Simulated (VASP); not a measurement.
The system is Al6Ir.

```
Al Ir
1.0
     0.00000    3.86571    3.86571
     3.86571    0.00000    3.86571
     3.86571    3.86571    0.00000
Al Ir
6 1
Cartesian
  7.1993 5.7986 5.7986
  4.3979 5.7986 5.7986
  5.7986 5.7986 7.1993
  5.7986 5.7986 4.3979
  5.7986 4.3979 5.7986
  5.7986 7.1993 5.7986
  0.0000 0.0000 0.0000
```

The cell was built by a generator and needn't be a form met in nature.

- Program: VASP 6.6.1
- Task: relaxation of cell and atoms
- Functional: PBE
- Potentials or basis: VASP PAW PBE potentials, release 64 (Al, Ir)
- Cutoff: 520 eV
- k mesh: 4 × 4 × 4
- Occupations: gaussian, width 0.15 eV
- Spin: no spin polarisation

At the start: pressure 70.3 GPa; volume 16.51 Å³/atom.

Problem. Where does the relaxation end?

Solution. Over 15 steps the energy falls by 3269.7 meV/atom and the volume is 16.90 Å³/atom (+2.4 %); space group Fm-3m (No. 225, to 0.05 Å).

The path:
| step | energy change (eV) | largest force (eV/Å) | pressure (GPa) | volume (Å³) |
| --- | --- | --- | --- | --- |
| 1 | 0.0000 | 21.8222 | 70.25 | 115.54 |
| 2 | -10.4542 | 0.7765 | -4.85 | 283.72 |
| 3 | -11.4251 | 0.5599 | -6.09 | 269.04 |
| 4 | -12.1887 | 0.3592 | -7.57 | 255.50 |
| 5 | 14.2958 | 0.1038 | 1.02 | 176.37 |
| 6 | -18.0857 | 0.1831 | -15.04 | 178.72 |
| 7 | -22.4689 | 0.6435 | -6.80 | 129.04 |
| 8 | -22.6848 | 0.7958 | -1.52 | 121.54 |
| 9 | -22.7081 | 0.8455 | -0.05 | 119.38 |
| 10 | -22.7066 | 0.8717 | 0.74 | 118.35 |
| 11 | -22.8488 | 0.3885 | 1.18 | 117.17 |
| 12 | -22.8760 | 0.0001 | 1.91 | 116.24 |
| 13 | -22.8769 | 0.0416 | 1.89 | 116.37 |
| 14 | -22.8820 | 0.0111 | -1.30 | 119.83 |
| 15 | -22.8881 | 0.0148 | -0.04 | 118.31 |

Final structure:
```
CELL_PARAMETERS angstrom
0.00000 3.89643 3.89643
3.89643 0.00000 3.89643
3.89643 3.89643 0.00000
ATOMIC_POSITIONS crystal
Al 0.49984 0.00016 0.00016
Al 0.00016 0.49984 0.49984
Al 0.00016 0.00016 0.49984
Al 0.49984 0.49984 0.00016
Al 0.49984 0.00016 0.49984
Al 0.00016 0.49984 0.00016
Ir 0.00000 0.00000 0.00000
```

Cost: the PBE cell relaxation behind this (7 atoms in its input) took 1.7 min (wall time) on one MPI rank of Intel Xeon Platinum 8488C (Sapphire Rapids). Command: `mpirun -np 1 vasp_std > vasp.out`. The host was shared with other jobs, which can slow a run.

A second look at the settings:

The output of the VASP run above holds a warning:

```
Your highest band is occupied at some k-points! Unless you are
performing a calculation for an insulator or semiconductor, without
unoccupied bands, you have included TOO FEW BANDS!! Please increase
the parameter NBANDS in file INCAR to ensure that the highest band
is unoccupied at all k-points. It is always recommended to include
a few unoccupied bands to accelerate the convergence of
molecular-dynamics runs (even for insulators or semiconductors),
since the presence of unoccupied bands improves wavefunction
prediction and helps to suppress 'band-crossings'.
```

With 17 bands the highest one wasn't always empty. A run without an empty band can't tell whether further states should be occupied, and if they should, its results are off.

The run was repeated with this line in the INCAR, all else as before:

```
NBANDS = 24
```

The warning no longer appears.

|  | first run | second run |
| --- | --- | --- |
| relaxed volume per atom (Å³) | 16.90 | 16.89 |

Here the values hardly move, which could only be known by checking.

Both runs used VASP 6.6.1, the later one in a build with local bug fixes. The second took 112 s on one core of an Intel Xeon 6975P-C, on a shared host.
